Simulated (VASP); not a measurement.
# Si3Ge (P6/mmm) in VASP: settings compared, part 2 of 2

VASP 6.6.1. Earlier steps stand in the parts before.

## Step 4: Relaxation of cell and atoms, RPBE

File INCAR:

```
  PREC = Accurate
  ENCUT = 600
  EDIFF = 1E-6
  ISMEAR = 0
  SIGMA = 0.05
  LREAL = False
  LASPH = True
  NELM = 60
  ALGO = Normal
  ISIF = 3
  LWAVE = False
  LCHARG = False
  GGA = RP
  IBRION = 2
  NSW = 60
  EDIFFG = -0.01
```

File KPOINTS:

```
regular mesh
0
Gamma
  11 11 3
```

File POSCAR:

```
Si3Ge
1.0
    2.7150000000      0.0000000000      0.0000000000
   -1.3575000000      2.3512600000      0.0000000000
    0.0000000000      0.0000000000     10.1106100000
Si Ge
3 1
Direct
    0.0000000000      0.0000000000      0.5000000000
    0.0000000000      0.0000000000      0.7435600000
    0.0000000000      0.0000000000      0.2564400000
    0.0000000000      0.0000000000      0.0000000000
```

Started as:

```sh
> cat potpaw_PBE.64/Si/POTCAR potpaw_PBE.64/Ge_d/POTCAR > POTCAR
> mpirun -np 1 vasp_std > vasp.out
```

Wall time 2.5 min (1 thread of Intel Xeon Platinum 8259CL at 2.50GHz (Skylake/Cascade Lake), shared host); peak memory 0.23 GiB.

The run converged. Its results:

```yaml
Free_energy: -18.1432 eV
Relaxed_volume: 16.42 Å³/atom
Relaxed_cell: a = 2.715 Å, b = 2.715 Å, c = 10.293 Å, α = 90.00°, β = 90.00°, γ = 120.00°
Space_group_after_relaxing_to_0.05_Å: P6/mmm (No. 191)
Energy_gained_by_relaxing: 4.9 meV/atom
Ionic_steps: 10
Pressure_after_relaxing: 0.0 GPa
Largest_force_after_relaxing: 0.003 eV/Å
```

Forces in eV/Å, atoms in the order of the input:
```
Si   0.000  0.000  0.000
Si   0.000  0.000 -0.003
Si   0.000  0.000  0.003
Ge   0.000  0.000  0.000
```

Stress tensor (GPa, compression positive):
```
 0.03  0.00  0.00
 0.00  0.03  0.00
 0.00  0.00 -0.09
```

The path:
```csv
step,energy change (eV),largest force (eV/Å),pressure (GPa),volume (Å³)
1,0.0000,0.0003,1.69,64.54
2,-0.0140,0.0169,-0.51,66.13
3,-0.0195,0.0359,0.10,65.54
4,-0.0195,0.0360,0.20,65.52
5,-0.0197,0.0259,-0.04,65.69
6,-0.0197,0.0250,-0.10,65.71
7,-0.0197,0.0256,-0.02,65.69
8,-0.0197,0.0253,-0.03,65.70
9,-0.0197,0.0151,-0.02,65.69
10,-0.0198,0.0034,-0.01,65.69
```

Final structure:
```
Si Ge
1.0
     2.71464    0.00000    0.00000
    -1.35732    2.35095    0.00000
     0.00000    0.00000   10.29282
Si Ge
3 1
Cartesian
  2.7146 0.0000 5.1464
  1.3573 2.3509 7.6487
  0.0000 0.0000 2.6441
  2.7146 0.0000 0.0000
```

Levels at points of the mesh, in eV from the Fermi level:
| k point | band 10 | band 11 | band 12 | band 13 | band 14 | band 15 | band 16 | band 17 |
| --- | --- | --- | --- | --- | --- | --- | --- | --- |
| (0.00, 0.00, 0.00) | -6.56 | -1.10 | -0.97 | 7.14 | 7.89 | 9.43 | 9.43 | 10.45 |

Caveat: the bands computed are all filled at some k points, so no gap is given; the PAW data sets were made with another functional, which shifts forces and pressure a little.

## Step 5: Single point, vdW-DF2, spin-orbit coupling, no magnetisation (volume scaled by 0.92)

File run.py:

```python
from ase.calculators.vasp import Vasp
from ase.dft.bandgap import bandgap
from ase.io import read

atoms = read('Si3Ge.cif', primitive_cell=True, subtrans_included=False)
calc = Vasp(
    directory='calc',
    xc='vdw-df2',
    pp='PBE',
    setups='minimal',
    prec='Accurate',
    encut=500,
    ediff=1e-06,
    ismear=0,
    sigma=0.1,
    lreal=False,
    lasph=True,
    nelm=80,
    algo='Normal',
    isif=2,
    lwave=False,
    lcharg=True,
    lnoncollinear=True,
    lorbit=11,
    lsorbit=True,
    gga_compat=False,
    lvhar=True,
    kpts=[8, 8, 3],
    gamma=True,
    nbands=30,
)
atoms.calc = calc

print('energy (eV):', atoms.get_potential_energy())
print('free energy (eV):', atoms.get_potential_energy(force_consistent=True))
print('forces (eV/A):')
print(atoms.get_forces())
print('stress (eV/A^3, Voigt):', atoms.get_stress())
print('Fermi level (eV):', calc.get_fermi_level())
gap, top, bottom = bandgap(calc)
print('band gap (eV):', gap, 'from (spin, k, band)', top, 'to', bottom)
```

File Si3Ge.cif:

```cif
data_Si3Ge
_cell_length_a 2.64057910
_cell_length_b 2.64057910
_cell_length_c 9.83346631
_cell_angle_alpha 90.00000000
_cell_angle_beta 90.00000000
_cell_angle_gamma 120.00000000
_space_group_name_H-M_alt 'P6/mmm'
_space_group_name_Hall '-P 6 2'
_space_group_IT_number 191
loop_
_space_group_symop_operation_xyz
'x,y,z'
'-x,-y,-z'
'x-y,x,z'
'-x+y,-x,-z'
'-y,x-y,z'
'y,-x+y,-z'
'-x,-y,z'
'x,y,-z'
'-x+y,-x,z'
'x-y,x,-z'
'y,-x+y,z'
'-y,x-y,-z'
'-y,-x,-z'
'y,x,z'
'-x,-x+y,-z'
'x,x-y,z'
'-x+y,y,-z'
'x-y,-y,z'
'y,x,-z'
'-y,-x,z'
'x,x-y,-z'
'-x,-x+y,z'
'x-y,-y,-z'
'-x+y,y,z'
loop_
_atom_site_label
_atom_site_type_symbol
_atom_site_symmetry_multiplicity
_atom_site_Wyckoff_symbol
_atom_site_fract_x
_atom_site_fract_y
_atom_site_fract_z
_atom_site_occupancy
Si1 Si 1 b 0.0000000000 0.0000000000 0.5000000000 1
Si2 Si 2 e 0.0000000000 0.0000000000 0.7435600000 1
Ge1 Ge 1 a 0.0000000000 0.0000000000 0.0000000000 1
```

Potentials or basis: VASP PAW PBE potentials, release 64 (Si, Ge).

Started as:

```sh
> python run.py
```

It took 7.1 min on 1 thread of Intel Xeon Platinum 8259CL at 2.50GHz (Skylake/Cascade Lake), shared host; peak memory 0.68 GiB.

It converged, with:

* Free energy: -10.6067 eV
* Pressure: 20.2 GPa
* Largest force: 0.069 eV/Å
* Valence electrons inside the program's atomic spheres: Si 1.64, 1.63; Ge 2.54

Forces on the atoms (eV/Å):
```
Si   0.000  0.000  0.000
Si   0.000  0.000  0.069
Si   0.000  0.000 -0.069
Ge   0.000  0.000  0.000
```

Stress tensor (GPa, compression positive):
```
21.41  0.00  0.00
 0.00 21.41  0.00
 0.00  0.00 17.78
```

Caveat: the PAW data sets were made with another functional, which shifts forces and pressure a little.

## Step 6: For comparison

An earlier run on the cell as given: functional PBE; potentials or basis VASP PAW PBE potentials, release 64 (Si, Ge_d); cutoff 520 eV; k mesh 11 × 11 × 3; occupations fermi-dirac, width 0.05 eV; no spin polarisation.

- Pressure: 0.4 GPa
- Largest force: 0.012 eV/Å
- Band gap on the k mesh: none (metal or under the smearing width)

## Step 7: The runs side by side

| task | level | potentials or basis | spin | cell | k mesh | cutoff (eV) | smearing | screening parameter | grid for exact exchange (PRECFOCK) | mesh quality | pressure (GPa) | relaxed volume (Å³/atom) | largest force (eV/Å) |
| --- | --- | --- | --- | --- | --- | --- | --- | --- | --- | --- | --- | --- | --- |
| single point | HSE(alpha, omega) | VASP PAW PBE potentials, release 64 (Si, Ge_d) | off | as given | 6 × 6 × 2 | 520 | fermi-dirac 0.05 eV | 0.1 | Fast | coarse | -3.6 | - | 0.13 |
| relaxation of cell and atoms | PBE | VASP PAW PBE potentials, release 64 (Si, Ge_d) | off | relaxed | 11 × 11 × 3 | 600 | gaussian 0.05 eV | - | - | not flagged | 0.0 | 16.19 | 0.01 |
| relaxation of cell and atoms | RPBE | VASP PAW PBE potentials, release 64 (Si, Ge_d) | off | relaxed | 11 × 11 × 3 | 600 | gaussian 0.05 eV | - | - | not flagged | 0.0 | 16.42 | - |
| single point | vdW-DF2 | VASP PAW PBE potentials, release 64 (Si, Ge) | SOC, no magnetisation | volume scaled by 0.92 | 8 × 8 × 3 | 500 | gaussian 0.1 eV | - | - | not flagged | 20.2 | - | 0.07 |
| single point | PBE | VASP PAW PBE potentials, release 64 (Si, Ge_d) | off | as given | 11 × 11 × 3 | 520 | fermi-dirac 0.05 eV | - | - | not flagged | 0.4 | - | 0.01 |

Caveats: some runs use coarse meshes; the bands computed are all filled at some k points, so no gap is given (some runs); the PAW data sets were made with another functional, which shifts forces and pressure a little (some runs).

Total energies depend on the potentials used, so only differences within one code and one set of settings carry meaning.

Checking the settings:

There is a warning in the output of some of the VASP runs behind these results:

```
Your highest band is occupied at some k-points! Unless you are
performing a calculation for an insulator or semiconductor, without
unoccupied bands, you have included TOO FEW BANDS!! Please increase
the parameter NBANDS in file INCAR to ensure that the highest band
is unoccupied at all k-points. It is always recommended to include
a few unoccupied bands to accelerate the convergence of
molecular-dynamics runs (even for insulators or semiconductors),
since the presence of unoccupied bands improves wavefunction
prediction and helps to suppress 'band-crossings'.
```

With so few bands the highest one wasn't always empty. A run without an empty band can't tell whether further states should be occupied, and if they should, its results are off.

The runs in the next table were repeated with the change shown and all else as before. The warning no longer appears. No other runs are compared here.

| run | change | quantity | first run | second run |
| --- | --- | --- | --- | --- |
| Si3Ge, HSE(alpha, omega), 6×6×2 mesh; its input isn't in this part, but step 7 uses its results | NBANDS default → 24 | pressure (GPa) | -3.63 | -2.13 |
| step 4: Si3Ge, RPBE, 11×11×3 mesh | NBANDS default → 24 | relaxed volume per atom (Å³) | 16.42 | 16.42 |
| Si3Ge, PBE, 11×11×3 mesh; its input isn't in this part, but step 7 uses its results | NBANDS default → 24 | relaxed volume per atom (Å³) | 16.19 | 16.19 |

As far as this setting goes, the second runs' values are the better ones. The other settings and the input cells are as before, and weren't tested. What the text above works out from the first values needs another look.

All runs used VASP 6.6.1, the later ones in a build with local bug fixes. The second runs took 74 s to 13 min each on one core of an Intel Xeon, on a shared host.
